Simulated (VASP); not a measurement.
**How U changes HoBi2IO4**

Aim: follow the moments and the gap of HoBi2IO4 as U grows. The start is a cell from a database of measured crystal structures.

Calculated with VASP 6.6.1; PBEsol, spin-polarised from a ferromagnetic start (one magnetic atom a cell); plane waves and PAW (Bi_d, Ho, I, O), in the first sound run; inputs show where later runs differ.

This is a report of a sequence of runs, with most program output left out.

### 1. The starting structure

Symmetry: P4/mmm, No. 123, tetragonal system. The conventional cell has a = 3.897 Å, b = 3.897 Å, c = 9.559 Å, α = 90.00°, β = 90.00°, γ = 90.00°. Bi has 4 O at 2.24 Å and 4 I at 3.60 Å nearest. Ho has 8 O at 2.37 Å nearest. Nearest to I lie 8 Bi at 3.60 Å. O has 2 Bi at 2.24 Å and 2 Ho at 2.37 Å nearest. Farther neighbours and most contacts between anions are not listed.

Coordinates:

```xyz
8
Lattice="3.8975 0.0000 0.0000 0.0000 3.8975 0.0000 0.0000 0.0000 9.5590" Properties=species:S:1:pos:R:3 pbc="T T T"
Bi    1.9487    1.9487    2.4700
Bi    1.9487    1.9487    7.0890
Ho    0.0000    0.0000    0.0000
I     0.0000    0.0000    4.7795
O     0.0000    1.9487    1.3574
O     1.9487    0.0000    1.3574
O     0.0000    1.9487    8.2016
O     1.9487    0.0000    8.2016
```

### 2. Series over U, U 0, J 0

U penalises partly filled orbitals; repeating the run over U shows how far moments and gap depend on it.

The input, INCAR:

```
SYSTEM = HoBi2IO4
PREC = Normal
ENCUT = 480
EDIFF = 1E-06
NELM = 150
ISMEAR = 0
SIGMA = 0.05
LREAL = .FALSE.
ALGO = Normal
GGA = PS
NBANDS = 48
ISPIN = 2
MAGMOM = 0 0 4 0 0 0 0 0
LASPH = .TRUE.
LMAXMIX = 6
AMIX = 0.2
BMIX = 1E-04
AMIX_MAG = 0.8
BMIX_MAG = 1E-04
LORBIT = 11
LWAVE = .FALSE.
LCHARG = .FALSE.
KPAR = 2
NEDOS = 1200
```

The input, POSCAR:

```
HoBi2IO4
1.0
    3.8975000000      0.0000000000      0.0000000000
    0.0000000000      3.8975000000      0.0000000000
    0.0000000000      0.0000000000      9.5590000000
Bi Ho I O
2 1 1 4
Direct
    0.5000000000      0.5000000000      0.2584000000
    0.5000000000      0.5000000000      0.7416000000
    0.0000000000      0.0000000000      0.0000000000
    0.0000000000      0.0000000000      0.5000000000
    0.0000000000      0.5000000000      0.1420000000
    0.5000000000      0.0000000000      0.1420000000
    0.0000000000      0.5000000000      0.8580000000
    0.5000000000      0.0000000000      0.8580000000
```

The input, KPOINTS:

```
Automatic mesh
0
Gamma
5 5 2
0 0 0
```

The projector-augmented-wave data sets are Bi_d, Ho, I and O (PBE family, release 64).

Run with:

```
> mpirun -np 2 vasp_std
```

The job ended after 4.1 min (2 MPI ranks of Intel Xeon Platinum 8375C at 2.90GHz (Ice Lake), shared host; peak memory 0.57 GiB; 8.1 min of CPU time).

The cell holds one magnetic atom, so no antiferromagnetic order fits into it. The gap is read on the k-mesh alone, so it is an upper bound where the band edges lie off the mesh. Without U or exact exchange the f electrons of Ho come out too delocalised, which can shrink the cell and pin f bands at the Fermi level. The PAW data sets were made with PBE, which is usual practice but a small mismatch for other functionals.

A gap read on the k-mesh alone can miss the band edges.

This step gave:

| Quantity | Value |
| --- | --- |
| electronic cycles | 38 |
| electrons | 82 |
| free energy (TOTEN) | -53.1824 eV |
| Fermi energy | 5.693 eV |
| moment of the cell, from the last line of the log | 4 μB |
| labelled metallic, from the levels on this mesh | no |
| gap on the k-mesh | 0.6413 eV |
| least direct gap on the k-mesh | 0.6700 eV |

Spin moment in the PAW sphere by atom:

| atom | spin moment in the PAW sphere (μB) |
| --- | --- |
| Bi1 | 0.00 |
| Bi2 | 0.00 |
| Ho3 | 3.83 |
| I4 | 0.00 |
| O5 | 0.02 |
| O6 | 0.02 |
| O7 | 0.02 |
| O8 | 0.02 |

Force by atom:

| atom | x (eV/Å) | y (eV/Å) | z (eV/Å) | size |
| --- | --- | --- | --- | --- |
| Bi1 | 0.000 | 0.000 | -0.112 | 0.112 |
| Bi2 | 0.000 | 0.000 | 0.112 | 0.112 |
| Ho3 | 0.000 | 0.000 | 0.000 | 0.000 |
| I4 | 0.000 | 0.000 | 0.000 | 0.000 |
| O5 | 0.000 | 0.000 | 0.092 | 0.092 |
| O6 | 0.000 | 0.000 | 0.092 | 0.092 |
| O7 | 0.000 | 0.000 | -0.092 | 0.092 |
| O8 | 0.000 | 0.000 | -0.092 | 0.092 |

Energy at zero smearing: -53.18238 eV.

### 3. Series over U, U 2, J 0

This step: PBEsol, DFT+U (Ho f 2 eV), spin-polarised from a ferromagnetic start (one magnetic atom a cell); plane waves and PAW (Bi_d, Ho, I, O) (VASP 6.6.1).

INCAR: that of step 2 with these lines changed.

```diff
@@ -13,2 +13,8 @@
 MAGMOM = 0 0 4 0 0 0 0 0
+LDAU = .TRUE.
+LDAUTYPE = 2
+LDAUL = -1 3 -1 -1
+LDAUU = 0 2 0 0
+LDAUJ = 0 0 0 0
+LDAUPRINT = 1
 LASPH = .TRUE.
```

POSCAR is that of step 2.

KPOINTS is that of step 2.

Run with:

```
> mpirun -np 2 vasp_std
```

The job ended after 7.4 min (2 MPI ranks; peak memory 0.59 GiB; 15 min of CPU time).

DFT+U on an f shell has many metastable occupations, and no search among them was made.

Numbers from this step:

```
electronic cycles                                 : 84
free energy (TOTEN)                               : -52.7782 eV
Fermi energy                                      : 5.187 eV
moment of the cell, from the last line of the log : 4.000 μB
gap on the k-mesh                                 : 1.272 eV
least direct gap on the k-mesh                    : 1.605 eV
```

Spin moment in the PAW sphere by atom:

| atom | spin moment in the PAW sphere (μB) |
| --- | --- |
| Bi1 | 0.00 |
| Bi2 | 0.00 |
| Ho3 | 3.93 |
| I4 | 0.00 |
| O5 | 0.00 |
| O6 | 0.00 |
| O7 | 0.00 |
| O8 | 0.00 |

Force by atom:

| atom | x (eV/Å) | y (eV/Å) | z (eV/Å) | size |
| --- | --- | --- | --- | --- |
| Bi1 | 0.000 | 0.000 | -0.169 | 0.169 |
| Bi2 | 0.000 | 0.000 | 0.169 | 0.169 |
| Ho3 | 0.000 | 0.000 | 0.000 | 0.000 |
| I4 | 0.000 | 0.000 | 0.000 | 0.000 |
| O5 | 0.000 | 0.000 | 0.169 | 0.169 |
| O6 | 0.000 | 0.000 | 0.169 | 0.169 |
| O7 | 0.000 | 0.000 | -0.169 | 0.169 |
| O8 | 0.000 | 0.000 | -0.169 | 0.169 |

EDIFF was met while the residual of the charge density, rms(c), still stood at 0.2, so the density had not settled and the numbers of this run are doubtful.

Energy at zero smearing: -52.77822 eV.

### 4. Series over U, U 3, J 0

This step: PBEsol, DFT+U (Ho f 3 eV), spin-polarised from a ferromagnetic start (one magnetic atom a cell); plane waves and PAW (Bi_d, Ho, I, O) (VASP 6.6.1).

INCAR: that of step 3 with these lines changed.

```diff
@@ -16,3 +16,3 @@
 LDAUL = -1 3 -1 -1
-LDAUU = 0 2 0 0
+LDAUU = 0 3 0 0
 LDAUJ = 0 0 0 0
```

POSCAR is that of step 3.

KPOINTS is that of step 3.

Run with:

```
> mpirun -np 2 vasp_std
```

Run time: 7.5 min. Hardware: 2 MPI ranks; peak memory 0.59 GiB.

Energy at zero smearing: -52.73920 eV.

The run ends at a pressure of -0.69 GPa, with forces up to 0.13 eV/Å.

### 5. Series over U, U 4, J 0.9

This step: PBEsol, DFT+U (Ho f 4 eV), spin-polarised from a ferromagnetic start (one magnetic atom a cell); plane waves and PAW (Bi_d, Ho, I, O) (VASP 6.6.1).

INCAR: that of step 4 with these lines changed.

```diff
@@ -14,6 +14,6 @@
 LDAU = .TRUE.
-LDAUTYPE = 2
+LDAUTYPE = 4
 LDAUL = -1 3 -1 -1
-LDAUU = 0 3 0 0
-LDAUJ = 0 0 0 0
+LDAUU = 0 4 0 0
+LDAUJ = 0 0.9 0 0
 LDAUPRINT = 1
```

POSCAR is that of step 4.

KPOINTS is that of step 4.

Run with:

```
> mpirun -np 2 vasp_std
```

It took 2.9 min on 2 MPI ranks; peak memory 0.58 GiB; 5.7 min of CPU time.

The density of states is cut at 4.8 eV, since the bands computed begin to run out above.

Energy at zero smearing: -53.49638 eV.

### 6. Series over U, U 8, J 0

This step: PBEsol, DFT+U (Ho f 8 eV), spin-polarised from a ferromagnetic start (one magnetic atom a cell); plane waves and PAW (Bi_d, Ho, I, O) (VASP 6.6.1).

INCAR: that of step 5 with these lines changed.

```diff
@@ -14,6 +14,6 @@
 LDAU = .TRUE.
-LDAUTYPE = 4
+LDAUTYPE = 2
 LDAUL = -1 3 -1 -1
-LDAUU = 0 4 0 0
-LDAUJ = 0 0.9 0 0
+LDAUU = 0 8 0 0
+LDAUJ = 0 0 0 0
 LDAUPRINT = 1
```

POSCAR is that of step 5.

KPOINTS is that of step 5.

Run with:

```
> mpirun -np 2 vasp_std
```

Elapsed: 4.3 min, on 2 MPI ranks; peak memory 0.59 GiB.

EDIFF was met while the residual of the charge density, rms(c), still stood at 0.4, so the density had not settled and the numbers of this run are doubtful.

Energy at zero smearing: -52.68348 eV.

### 7. Summary

This step: DFT+U series, PBEsol; plane waves and PAW (VASP 6.6.1).

Derived from the runs above.

Energies at different U are not comparable. U series, by row:

| U (eV) | J (eV) | LDAUTYPE | start | energy (eV/atom) | mean moment (μB) | gap on the mesh (eV) | pressure (GPa) |
| --- | --- | --- | --- | --- | --- | --- | --- |
| 0 | 0 | - | fm | -6.648 | 3.826 | 0.6413 | -0.9949 |
| 2 | 0 | 2 | fm | -6.597 | 3.926 | 1.272 | -0.554 |
| 3 | 0 | 2 | fm | -6.592 | 3.935 | 1.456 | -0.6886 |
| 4 | 0.9 | 4 | fm | -6.687 | 3.922 | 1.459 | -0.9662 |
| 8 | 0 | 2 | fm | -6.585 | 3.948 | 1.446 | -2.602 |

### 8. What came out

| Quantity | Value |
| --- | --- |
| U = 0 eV, J = 0 eV, fm start | mean size of the moments 3.83 μB |
| U = 2 eV, J = 0 eV, fm start | mean size of the moments 3.93 μB |
| U = 3 eV, J = 0 eV, fm start | mean size of the moments 3.94 μB |
| U = 4 eV, J = 0.9 eV, fm start | mean size of the moments 3.92 μB |
| U = 8 eV, J = 0 eV, fm start | mean size of the moments 3.95 μB |

**Reading.** In the runs at U = 2, J = 0 eV (fm) and U = 8, J = 0 eV (fm) the charge density had not settled, so their rows mean little. For the ferromagnetic start without J, from U = 0 to 8 eV the mean moment goes from 3.83 to 3.95 μB, the gap on the mesh from 0.64 to 1.45 eV, and the pressure goes from -1.0 to -2.6 GPa. A jump between neighbouring rows can also mean that the runs ended in different spin or orbital states. U acts inside the PAW spheres, so the same number means something else in a code with other projectors.

### Going back: the electronic cycle stopped too early

The electronic cycle of the single point in step 6 ended like this:

```text
DAV:  61    -0.526834622459E+02    0.93372E-04   -0.58299E-05  4296   0.241E-01    0.388E+00
DAV:  62    -0.526834799107E+02   -0.17665E-04   -0.47452E-05  3800   0.367E-02    0.388E+00
DAV:  63    -0.526834794417E+02    0.46890E-06   -0.16729E-06  2024   0.111E-02
```

It met EDIFF = 1e-06 eV while the density's residual, rms(c) in the last column, was still 0.39. EDIFF only tests the change in energy from one step to the next, and that can pause while the density is still moving.

The rerun has a tighter EDIFF. Changes to INCAR:

```diff
-EDIFF = 1E-06
+EDIFF = 1E-09
-NELM = 150
+NELM = 300
```

Started by `mpirun -np 2 vasp_std`, it ends with:

```text
DAV:  94    -0.526813585332E+02   -0.17881E-08   -0.96177E-10  1448   0.117E-03    0.728E-04
DAV:  95    -0.526813585317E+02    0.14879E-08   -0.69641E-10  1400   0.531E-04    0.356E-04
DAV:  96    -0.526813585308E+02    0.96043E-09   -0.78676E-10  1440   0.243E-04
   1 F= -.52681359E+02 E0= -.52681359E+02  d E =-.159581E-13  mag=     4.0000
```

Before and after:

| run | EDIFF (eV) | last rms(c) | energy (eV) | gap (eV) | pressure (GPa) | largest atomic moment (μB) | wall time |
| --- | --- | --- | --- | --- | --- | --- | --- |
| first run | 1e-06 | 3.9e-01 | -52.6835 | 1.446 | -2.60 | 3.948 | 4.3 min |
| the same again | 1e-06 | 1.2e-02 | -52.6814 | 1.458 | -0.96 | 3.948 | 5.2 min |
| test | 1e-08 | 4.0e-03 | -52.6814 | 1.458 | -0.95 | 3.948 | 5.8 min |
| rerun | 1e-09 | 3.6e-05 | -52.6814 | 1.458 | -0.95 | 3.948 | 5.6 min |

The last step of the series changes these results by at most 0.001 eV, 0.01 GPa and 0.001 μB, which is about how well the rerun is converged in this setting. The first run was on 2 MPI ranks of Intel Xeon Platinum 8375C at 2.90GHz (Ice Lake), shared host. The new runs used another build of VASP 6.6.1, on 2 MPI ranks of AMD EPYC (Zen 3) in a virtual machine, shared host.

Other runs of this study shared this setting, and were rerun too:

| run | quantity | first | rerun | wall time, on various hosts |
| --- | --- | --- | --- | --- |
| PBEsol+U single point, LDAUU 0 2 0 0 (step 3) | direct gap (eV) | 1.605 | 1.559 | 7.4 min (2 ranks) → 4.5 min (4 ranks) |
|  | largest force (eV/Å) | 0.169 | 0.144 |  |

The pressure goes from -2.60 to -0.95 GPa. The new values replace the first ones. The other numbers above are still those of the first settings.

[Lines on the potential files, build, host, timing and source positions are cut from VASP's logs without a mark.]

[Logs are printed without paths, hosts, clocks, repeated set-up lines and the standing remarks that a program may print on its own settings, such as how far it seeks lower states.]

[Hosts, paths, dates, database ids (printed as entryN), source tags and the programs' standing remarks are cut or masked in the printed files.]

[In band tables of VASP the shares of atoms and orbitals are scaled to a sum of 1 inside the atoms' spheres.]

[Runs that stopped without an error message from VASP are left out.]
